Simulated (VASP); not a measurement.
## Tb: a series over U

Wanted: how far the results for Tb hang on the Hubbard correction. The start is a cell from a database of measured crystal structures.

Method: r2SCAN, spin-polarised from a ferromagnetic start; plane waves and PAW (Tb), in the first sound run; inputs show where later runs differ, in VASP 6.6.1.

## Step 1: The starting structure

It takes space group P6_3/mmc (No. 194, hexagonal). The conventional cell has a = 3.601 Å, b = 3.601 Å, c = 5.694 Å, α = 90.00°, β = 90.00°, γ = 120.00°. Nearest to Tb lie 12 Tb at 3.53 to 3.60 Å.

As a file:

```cif
data_structure
_symmetry_space_group_name_H-M 'P 1'
_symmetry_Int_Tables_number 1
_cell_length_a 3.6010
_cell_length_b 3.6010
_cell_length_c 5.6936
_cell_angle_alpha 90.000
_cell_angle_beta 90.000
_cell_angle_gamma 120.000
_cell_volume 63.94
loop_
_atom_site_label
_atom_site_type_symbol
_atom_site_fract_x
_atom_site_fract_y
_atom_site_fract_z
_atom_site_occupancy
Tb1 Tb 0.66667 0.33333 0.75000 1
Tb2 Tb 0.33333 0.66667 0.25000 1
```

## Step 2: Series over U, start order fm, U 0

U penalises partly filled orbitals; repeating the run over U shows how far moments and gap depend on it.

Contents of INCAR:

```
SYSTEM = Tb
PREC = Accurate
ENCUT = 410
EDIFF = 1E-06
NELM = 150
ISMEAR = 0
SIGMA = 0.05
LREAL = .FALSE.
ALGO = Normal
METAGGA = R2SCAN
LASPH = .TRUE.
NBANDS = 30
ISPIN = 2
MAGMOM = 6 6
LMAXMIX = 6
AMIX = 0.2
BMIX = 1E-04
AMIX_MAG = 0.8
BMIX_MAG = 1E-04
LORBIT = 11
LWAVE = .FALSE.
LCHARG = .FALSE.
NEDOS = 1200
```

Contents of POSCAR:

```
Tb
1.0
    3.6010000000      0.0000000000      0.0000000000
   -1.8005000000      3.1185574790      0.0000000000
    0.0000000000      0.0000000000      5.6936000000
Tb
2
Direct
    0.6666666667      0.3333333333      0.7500000000
    0.3333333333      0.6666666667      0.2500000000
```

Contents of KPOINTS:

```
Automatic mesh
0
Gamma
6 6 3
0 0 0
```

PAW data sets: Tb (PBE family, release 64).

Command:

```
> mpirun -np 1 vasp_std
```

What it wrote:

```text
[banner, memory and clock lines left out]
running    1 mpi-ranks, on    1 nodes
 distrk:  each k-point on    1 cores,    1 groups
 distr:  one band on    1 cores,    1 groups

 POSCAR found type information on POSCAR Tb
 POSCAR found :  1 types and       2 ions
|                                                                             |
|               ----> ADVICE to this user running VASP <----                  |
|                                                                             |
|     You enforced a specific xc type in the INCAR file but a different       |
|     [... a line on the potential file left out ...]
|     I HOPE YOU KNOW WHAT YOU ARE DOING!                                     |
|                                                                             |

 LDA part: xc-table for (None), standard interpolation
 POSCAR, INCAR and KPOINTS ok, starting setup
 FFT: planning ... GRIDC
 FFT: planning ... GRID_SOFT
 FFT: planning ... GRID
 WAVECAR not read
 entering main loop
       N       E                     dE             d eps       ncg     rms          rms(c)
DAV:   1     0.194556689841E+03    0.19456E+03   -0.11931E+04  2286   0.481E+03
DAV:   2    -0.353217884159E+02   -0.22988E+03   -0.20618E+03  2250   0.423E+02
DAV:   3    -0.798430629683E+02   -0.44521E+02   -0.43020E+02  2622   0.161E+02
[... 6 lines left out ...]
DAV:  10    -0.772228722681E+02   -0.26735E+00   -0.48289E+00  2848   0.265E+01    0.232E+01
DAV:  11    -0.775764048994E+02   -0.35353E+00   -0.66196E-01  2900   0.108E+01    0.179E+01
DAV:  12    -0.776520242011E+02   -0.75619E-01   -0.19392E-01  3208   0.498E+00    0.189E+01
DAV:  13    -0.776321737390E+02    0.19850E-01   -0.69652E-02  3176   0.224E+00    0.178E+01
DAV:  14    -0.776223859562E+02    0.97878E-02   -0.26228E-02  2800   0.245E+00    0.137E+01
DAV:  15    -0.775587848308E+02    0.63601E-01   -0.16007E-01  2642   0.749E+00    0.771E+00
DAV:  16    -0.775406909635E+02    0.18094E-01   -0.26925E-01  2780   0.808E+00    0.102E+01
DAV:  17    -0.775540815143E+02   -0.13391E-01   -0.58225E-02  3226   0.217E+00    0.160E+01
DAV:  18    -0.775401095260E+02    0.13972E-01   -0.11815E-02  2832   0.137E+00    0.161E+01
DAV:  19    -0.775476425425E+02   -0.75330E-02   -0.51137E-03  2686   0.110E+00    0.140E+01
DAV:  20    -0.775524852005E+02   -0.48427E-02   -0.13352E-02  2832   0.193E+00    0.124E+01
DAV:  21    -0.775572874324E+02   -0.48022E-02   -0.33553E-02  2698   0.311E+00    0.622E+00
DAV:  22    -0.775600607691E+02   -0.27733E-02   -0.18844E-02  3176   0.116E+00    0.366E+00
DAV:  23    -0.775550762086E+02    0.49846E-02   -0.36712E-02  2432   0.374E+00    0.216E+00
DAV:  24    -0.775564492877E+02   -0.13731E-02   -0.38018E-03  2798   0.873E-01    0.165E+00
DAV:  25    -0.775574790322E+02   -0.10297E-02   -0.90124E-04  2842   0.533E-01    0.140E+00
DAV:  26    -0.775574797604E+02   -0.72818E-06   -0.46333E-03  2618   0.132E+00    0.192E+00
DAV:  27    -0.775572828433E+02    0.19692E-03   -0.74728E-04  3088   0.226E-01    0.217E+00
DAV:  28    -0.775583529720E+02   -0.10701E-02   -0.67126E-04  2664   0.360E-01    0.123E+00
DAV:  29    -0.775580575827E+02    0.29539E-03   -0.11548E-03  2832   0.325E-01    0.517E-01
DAV:  30    -0.775584889365E+02   -0.43135E-03   -0.17197E-04  3136   0.116E-01    0.551E-01
DAV:  31    -0.775585895730E+02   -0.10064E-03   -0.26697E-05  2792   0.676E-02    0.677E-01
DAV:  32    -0.775585297767E+02    0.59796E-04   -0.86193E-05  2528   0.157E-01    0.814E-01
DAV:  33    -0.775585150808E+02    0.14696E-04   -0.56852E-04  2490   0.411E-01    0.623E-01
DAV:  34    -0.775586869901E+02   -0.17191E-03   -0.20854E-04  3194   0.161E-01    0.323E-01
DAV:  35    -0.775587324489E+02   -0.45459E-04   -0.48423E-05  3152   0.528E-02    0.308E-01
DAV:  36    -0.775587291700E+02    0.32789E-05   -0.85084E-06  2342   0.399E-02    0.247E-01
DAV:  37    -0.775587220584E+02    0.71117E-05   -0.20936E-05  2572   0.710E-02    0.231E-01
DAV:  38    -0.775587197804E+02    0.22780E-05   -0.36507E-06  1922   0.266E-02    0.278E-01
DAV:  39    -0.775587240466E+02   -0.42662E-05   -0.27102E-06  1730   0.216E-02    0.292E-01
DAV:  40    -0.775587240585E+02   -0.11934E-07   -0.10002E-05  2242   0.555E-02    0.154E-01
DAV:  41    -0.775587209188E+02    0.31397E-05   -0.27010E-06  1446   0.232E-02    0.923E-02
DAV:  42    -0.775587211986E+02   -0.27983E-06   -0.19447E-06  1472   0.247E-02
   1 F= -.77558721E+02 E0= -.77554766E+02  d E =-.791060E-02  mag=    13.5613
```

Elapsed: 5.2 min, on 1 MPI rank of Intel Xeon Platinum 8259CL at 2.50GHz (Skylake/Cascade Lake), shared host; peak memory 0.21 GiB.

Lines that name or quote the potential files are left out of all logs, and their timing lines are given in words.

OUTCAR, selected parts (step 2):

```text
ion  position               nearest neighbor table
   1  0.667  0.333  0.750-   2 3.53   2 3.53   2 3.53   2 3.53   2 3.53   2 3.53
   2  0.333  0.667  0.250-   1 3.53   1 3.53   1 3.53   1 3.53   1 3.53   1 3.53

  LATTYP: Found a hexagonal cell.
 ALAT       =     3.6010000000
 C/A-ratio  =     1.5811163566

 Subroutine GETGRP returns: Found 24 space group operations
 (whereof 12 operations were pure point group operations)

The static configuration has the point symmetry D_3d.
 The point group associated with its full space group is D_6h.

 Found     14 irreducible k-points:

   k-points           NKPTS =     14   k-points in BZ     NKDIM =     14   number of bands    NBANDS=     30

   dimension x,y,z NGX =    24 NGY =   24 NGZ =   40
   dimension x,y,z NGXF=    48 NGYF=   48 NGZF=   80

   ENCUT  =  410.0 eV  30.13 Ry    5.49 a.u.   5.95  5.95  9.40*2*pi/ulx,y,z

   NELECT =      38.0000    total number of electrons

 k-points in reciprocal lattice and weights: Automatic mesh
   0.00000000  0.00000000  0.00000000       0.009
   0.16666667 -0.00000000  0.00000000       0.056
   0.33333333  0.00000000  0.00000000       0.056
   0.50000000 -0.00000000  0.00000000       0.028
   0.16666667  0.16666667  0.00000000       0.056
   0.33333333  0.16666667  0.00000000       0.111
   0.33333333  0.33333333  0.00000000       0.019
   0.00000000  0.00000000  0.33333333       0.019
   0.16666667 -0.00000000  0.33333333       0.111
[...]
0.33333333  0.16666667  0.33333333       0.222
   0.33333333  0.33333333  0.33333333       0.037

 average (electrostatic) potential at core
       1 -49.2971       2 -49.2971

 E-fermi :   2.9335

 spin component 1
 k-point     1 :       0.0000    0.0000    0.0000
  band No.  band energies     occupation
    ...
     20      -1.7702      1.00000
     21      -1.7502      1.00000
     22      -0.4090      1.00000
     23      -0.4024      1.00000
     24       0.0742      1.00000
     25       3.5845      0.00000
     26       4.6250      0.00000
     27       4.6883      0.00000
     28       4.6884      0.00000
     29       5.3867      0.00000
    ...

 k-point     2 :       0.1667   -0.0000    0.0000
  band No.  band energies     occupation
    ...
     20      -1.7417      1.00000
     21      -1.7042      1.00000
     22      -0.4400      1.00000
     23      -0.4381      1.00000
     24       0.6454      1.00000
     25       2.9392      0.43611
     26       3.6372      0.00000
     27       4.7637      0.00000
     28       4.9254      0.00000
     29       5.0901      0.00000
    ...

 k-point     3 :       0.3333    0.0000    0.0000
  band No.  band energies     occupation
    ...
     22      -0.4957      1.00000
     23      -0.4925      1.00000
     24       1.2758      1.00000
     25       1.9249      1.00000
     26       2.7981      0.99994
     27       4.1493      0.00000
     28       4.3547      0.00000
     29       4.5492      0.00000
     30       6.8306      0.00000

 k-point     4 :       0.5000   -0.0000    0.0000
  band No.  band energies     occupation
    ...
     22      -0.5148      1.00000
     23       0.3599      1.00000
     24       1.1269      1.00000
     25       1.5001      1.00000
     26       2.6050      1.00000
     27       3.8630      0.00000
     28       4.0633      0.00000
     29       5.0575      0.00000
     30       8.7659      0.00000

 k-point     5 :       0.1667    0.1667    0.0000
  band No.  band energies     occupation
    ...
     22      -0.4868      1.00000
     23      -0.4725      1.00000
     24       1.3966      1.00000
     25       2.2336      1.00000
     26       2.8204      0.99932
     27       4.0072      0.00000
     28       4.4423      0.00000
     29       4.7266      0.00000
     30       5.9414      0.00000

 k-point     6 :       0.3333    0.1667    0.0000
  band No.  band energies     occupation
    ...
     22      -0.5268      1.00000
     23       0.5016      1.00000
     24       1.5534      1.00000
     25       1.6817      1.00000
     26       2.4866      1.00000
     27       3.6213      0.00000
     28       3.9968      0.00000
     29       5.0642      0.00000
     30       7.2283      0.00000

  Total        0.0509711      0.0509711      0.8926801      0.0000000      0.0000000     -0.0000000
  in kB        1.2772354      1.2772354     22.3687950      0.0000000      0.0000000     -0.0000000
  external PRESSURE =       8.3077553 kB  Pullay stress =       0.0000000 kB

  energy-cutoff  :      410.00
  volume of cell :       63.94
      direct lattice vectors                 reciprocal lattice vectors
     3.601000000  0.000000000  0.000000000     0.277700639  0.160330539  0.000000000
    -1.800500000  3.118557479  0.000000000     0.000000000  0.320661077  0.000000000
     0.000000000  0.000000000  5.693600000     0.000000000  0.000000000  0.175635802

 POSITION                                       TOTAL-FORCE (eV/Angst)
 -----------------------------------------------------------------------------------
      1.80050      1.03952      4.27020        -0.000000      0.000000      0.000000
     -0.00000      2.07904      1.42340         0.000000     -0.000000      0.000000
 -----------------------------------------------------------------------------------
    total drift:                               -0.000000      0.000000     -0.000000

  FREE ENERGIE OF THE ION-ELECTRON SYSTEM (eV)
  ---------------------------------------------------
  free  energy   TOTEN  =       -77.5587211986 eV

  energy  without entropy=      -77.5508105940  energy(sigma->0) =      -77.55476590

 total charge
# of ion       s       p       d       f       tot
--------------------------------------------------
    1        2.082   5.604   0.556   7.993  16.235
    2        2.082   5.604   0.556   7.993  16.235
--------------------------------------------------
tot          4.164  11.208   1.111  15.986  32.470

 magnetization (x)
# of ion       s       p       d       f       tot
--------------------------------------------------
    1        0.005  -0.040   0.253   5.846   6.064
    2        0.005  -0.040   0.253   5.846   6.064
--------------------------------------------------
tot          0.010  -0.079   0.506  11.692  12.128

[... 6 further parts left out ...]
```

The magnetic state follows from one typed start and may not be the lowest. The k-mesh is coarse for a metal. SCAN-type functionals tend to overstate the moments of itinerant magnets. The PAW data sets were made with PBE, which is usual practice but a small mismatch for other functionals.

This step gave:

| Item | Value |
| --- | --- |
| electronic cycles | 42 |
| electrons | 38 |
| free energy (TOTEN) | -77.5587 eV |
| energy at zero smearing | -77.5548 eV |
| Fermi energy | 2.933 eV |
| moment of the cell, from the last line of the log | 13.56 μB |
| metallic | yes |

Spin moment in the PAW sphere by atom:

```
atom  spin moment in the PAW sphere (μB)
 Tb1                                6.06
 Tb2                                6.06
```

Energy at zero smearing: -77.55477 eV.

## Step 3: Series over U, start order AFM, U 0

This step: r2SCAN, spin-polarised from an antiferromagnetic start; plane waves and PAW (Tb) (VASP 6.6.1).

INCAR: that of step 2 with these lines changed.

```diff
@@ -13,3 +13,3 @@
 ISPIN = 2
-MAGMOM = 6 6
+MAGMOM = 6 -6
 LMAXMIX = 6
```

POSCAR is that of step 2.

KPOINTS is that of step 2.

Command:

```
> mpirun -np 1 vasp_std
```

What it wrote:

```text
[banner, memory and clock lines left out]
running    1 mpi-ranks, on    1 nodes
[...]
[... a notice as in an earlier step ...]

 LDA part: xc-table for (None), standard interpolation
 POSCAR, INCAR and KPOINTS ok, starting setup
[...]
entering main loop
       N       E                     dE             d eps       ncg     rms          rms(c)
DAV:   1     0.187950066526E+03    0.18795E+03   -0.11842E+04  2320   0.469E+03
DAV:   2    -0.358237890615E+02   -0.22377E+03   -0.20698E+03  2084   0.433E+02
DAV:   3    -0.801935046551E+02   -0.44370E+02   -0.42815E+02  2542   0.162E+02
DAV:   4    -0.886753006311E+02   -0.84818E+01   -0.84032E+01  3354   0.586E+01
[...]
DAV:   8    -0.793516423608E+02   -0.39656E+01   -0.24447E+01  2816   0.482E+01    0.101E+02
DAV:   9    -0.842644258657E+02   -0.49128E+01   -0.19283E+01  2984   0.454E+01    0.190E+02
DAV:  10    -0.766930745761E+02    0.75714E+01   -0.58731E+01  2390   0.515E+01    0.202E+02
[... 130 further cycles ...]
DAV: 141    -0.775442694475E+02   -0.43737E-03   -0.12582E-02  2296   0.998E-01    0.499E+00
DAV: 142    -0.775500649009E+02   -0.57955E-02   -0.39286E-03  2356   0.438E-01    0.478E+00
DAV: 143    -0.775647735315E+02   -0.14709E-01   -0.21912E-02  2044   0.986E-01    0.417E+00
DAV: 144    -0.775494552413E+02    0.15318E-01   -0.74168E-03  2588   0.728E-01    0.368E+00
[...]
DAV: 148    -0.775716283718E+02   -0.23846E-01   -0.14019E-02  2216   0.838E-01    0.265E+00
DAV: 149    -0.775766004210E+02   -0.49720E-02   -0.68887E-03  2716   0.568E-01    0.285E+00
DAV: 150    -0.775744178620E+02    0.21826E-02   -0.12339E-03  2728   0.310E-01
|                                                                             |
|           W    W    AA    RRRRR   N    N  II  N    N   GGGG   !!!           |
|           W    W   A  A   R    R  NN   N  II  NN   N  G    G  !!!           |
|           W    W  A    A  R    R  N N  N  II  N N  N  G       !!!           |
|           W WW W  AAAAAA  RRRRR   N  N N  II  N  N N  G  GGG   !            |
|           WW  WW  A    A  R   R   N   NN  II  N   NN  G    G                |
|           W    W  A    A  R    R  N    N  II  N    N   GGGG   !!!           |
|                                                                             |
|     The electronic self-consistency was not achieved in the given           |
|     number of steps (NELM). The forces and other quantities evaluated       |
|     might not be reliable so examine the results carefully. If you find     |
|     spurious results, we suggest increasing NELM, if you were close to      |
|     convergence or switching to a different ALGO or adjusting the           |
|     density mixing parameters otherwise.                                    |
|                                                                             |

   1 F= -.77574418E+02 E0= -.77566229E+02  d E =-.163768E-01  mag=     0.0000
```

It took 18 min on 1 MPI rank; peak memory 0.21 GiB.

Parts of OUTCAR (step 3):

```text
 spin component 1
 k-point     1 :       0.0000    0.0000    0.0000
  band No.  band energies     occupation
    ...
     14      -2.2939      1.00000
     15      -2.2478      1.00000
     16      -0.9344      1.00000
     17       1.2452      1.00000
     18       2.3891      1.00000
     19       3.0302      0.00000
     20       3.0473      0.00000
     21       3.2510      0.00000
     22       3.2602      0.00000
     23       4.3258      0.00000
    ...

 k-point     2 :       0.1667   -0.0000    0.0000
  band No.  band energies     occupation
    ...
     14      -2.2962      1.00000
     15      -1.5845      1.00000
     16      -0.9240      1.00000
     17       1.8256      1.00000
     18       2.4010      1.00000
     19       2.9720      0.00006
     20       3.0309      0.00000
     21       3.1842      0.00000
     22       3.2751      0.00000
     23       3.6475      0.00000
    ...

  Total       10.2160135     10.2160135     17.2303767      0.0000000      0.0000000      0.0000000
  in kB      255.9930726    255.9930726    431.7591284      0.0000000      0.0000000      0.0000000
  external PRESSURE =     314.5817579 kB  Pullay stress =       0.0000000 kB

 POSITION                                       TOTAL-FORCE (eV/Angst)
 -----------------------------------------------------------------------------------
      1.80050      1.03952      4.27020         0.000000      0.000000      0.000000
     -0.00000      2.07904      1.42340        -0.000000      0.000000      0.000000
 -----------------------------------------------------------------------------------
    total drift:                               -0.000000      0.000000     -0.000000

  FREE ENERGIE OF THE ION-ELECTRON SYSTEM (eV)
  ---------------------------------------------------
  free  energy   TOTEN  =       -77.5744178620 eV

  energy  without entropy=      -77.5580410406  energy(sigma->0) =      -77.56622945

 magnetization (x)
# of ion       s       p       d       f       tot
--------------------------------------------------
    1        0.003  -0.053   0.217   5.763   5.929
    2       -0.003   0.053  -0.217  -5.763  -5.929
--------------------------------------------------
tot          0.000   0.000   0.000   0.000   0.000

[... 9 parts as in an earlier step ...]

[... 11 further parts left out ...]
[key lines of the parts left out:]
E-fermi :   2.8354
```

The electronic loop did not meet EDIFF within NELM cycles, so this run is left out of the comparison.

## Going back to the run that failed

The single point in step 3 didn't reach self-consistency in the 150 steps that NELM allowed. Late in its longest cycle it stood at:

```text
DAV: 148    -0.775716283718E+02   -0.23846E-01   -0.14019E-02  2216   0.838E-01    0.265E+00
DAV: 149    -0.775766004210E+02   -0.49720E-02   -0.68887E-03  2716   0.568E-01    0.285E+00
DAV: 150    -0.775744178620E+02    0.21826E-02   -0.12339E-03  2728   0.310E-01
```

VASP says so:

```text
 -----------------------------------------------------------------------------
|                                                                             |
|           W    W    AA    RRRRR   N    N  II  N    N   GGGG   !!!           |
|           W    W   A  A   R    R  NN   N  II  NN   N  G    G  !!!           |
|           W    W  A    A  R    R  N N  N  II  N N  N  G       !!!           |
|           W WW W  AAAAAA  RRRRR   N  N N  II  N  N N  G  GGG   !            |
|           WW  WW  A    A  R   R   N   NN  II  N   NN  G    G                |
|           W    W  A    A  R    R  N    N  II  N    N   GGGG   !!!           |
|                                                                             |
|     The electronic self-consistency was not achieved in the given           |
|     number of steps (NELM). The forces and other quantities evaluated       |
|     might not be reliable so examine the results carefully. If you find     |
|     spurious results, we suggest increasing NELM, if you were close to      |
|     convergence or switching to a different ALGO or adjusting the           |
|     density mixing parameters otherwise.                                    |
|                                                                             |
 -----------------------------------------------------------------------------
```

The first run and the new tries:

| run | outcome | wall time |
| --- | --- | --- |
| first run | not converged after 150 cycles | 18 min |
| the same settings | not converged after 150 cycles | 7 min |
| more electronic steps | not converged after 400 cycles | 19 min |
| gentler mixing of the density and more electronic steps | converged after 358 cycles | 16 min |

The first run was on 1 MPI rank of Intel Xeon Platinum 8259CL at 2.50GHz (Skylake/Cascade Lake), shared host. The new runs used another build of VASP 6.6.1, on 4 MPI ranks of AMD EPYC (Zen 4) in a virtual machine, shared host. The input that worked differs from the first in these lines:

```diff
-NELM = 150
+NELM = 400
-AMIX = 0.2
+AMIX = 0.1
-BMIX = 1E-04
+BMIX = 1
-AMIX_MAG = 0.8
+AMIX_MAG = 0.4
-BMIX_MAG = 1E-04
+BMIX_MAG = 1
+KPAR = 4
+AMIN = 0.01
```

KPAR shares the k points among the ranks. Started by `mpirun -np 4 vasp_std`, it ends with:

```text
DAV: 356    -0.776115758332E+02   -0.30057E-04   -0.13981E-05  2332   0.434E-02    0.482E-01
DAV: 357    -0.776115428155E+02    0.33018E-04   -0.26019E-06  1650   0.259E-02    0.485E-01
DAV: 358    -0.776115430383E+02   -0.22278E-06   -0.36285E-07  1044   0.972E-03
   1 F= -.77611543E+02 E0= -.77604764E+02  d E =-.135584E-01  mag=     0.0000
```

Among its results: energy -77.6048 eV; no gap; pressure -1.09 GPa. It met EDIFF with the density's residual, rms(c), still at 0.049, so the density is only roughly settled. The atoms that started with a large moment end with +5.90 and -5.90 μB. A cycle that is hard to converge can have several self-consistent states close together, and this doesn't show that it found the lowest.

(Continued in part 2 of 3.)

[Lines on the potential files, build, host, timing and source positions are cut from VASP's logs without a mark.]

[Logs are printed without paths, hosts, clocks, repeated set-up lines and the standing remarks that a program may print on its own settings, such as how far it seeks lower states.]

[Hosts, paths, dates, database ids (printed as entryN), source tags and the programs' standing remarks are cut or masked in the printed files.]

[Runs that stopped without an error message from VASP are left out.]

[In band tables of VASP the shares of atoms and orbitals are scaled to a sum of 1 inside the atoms' spheres.]
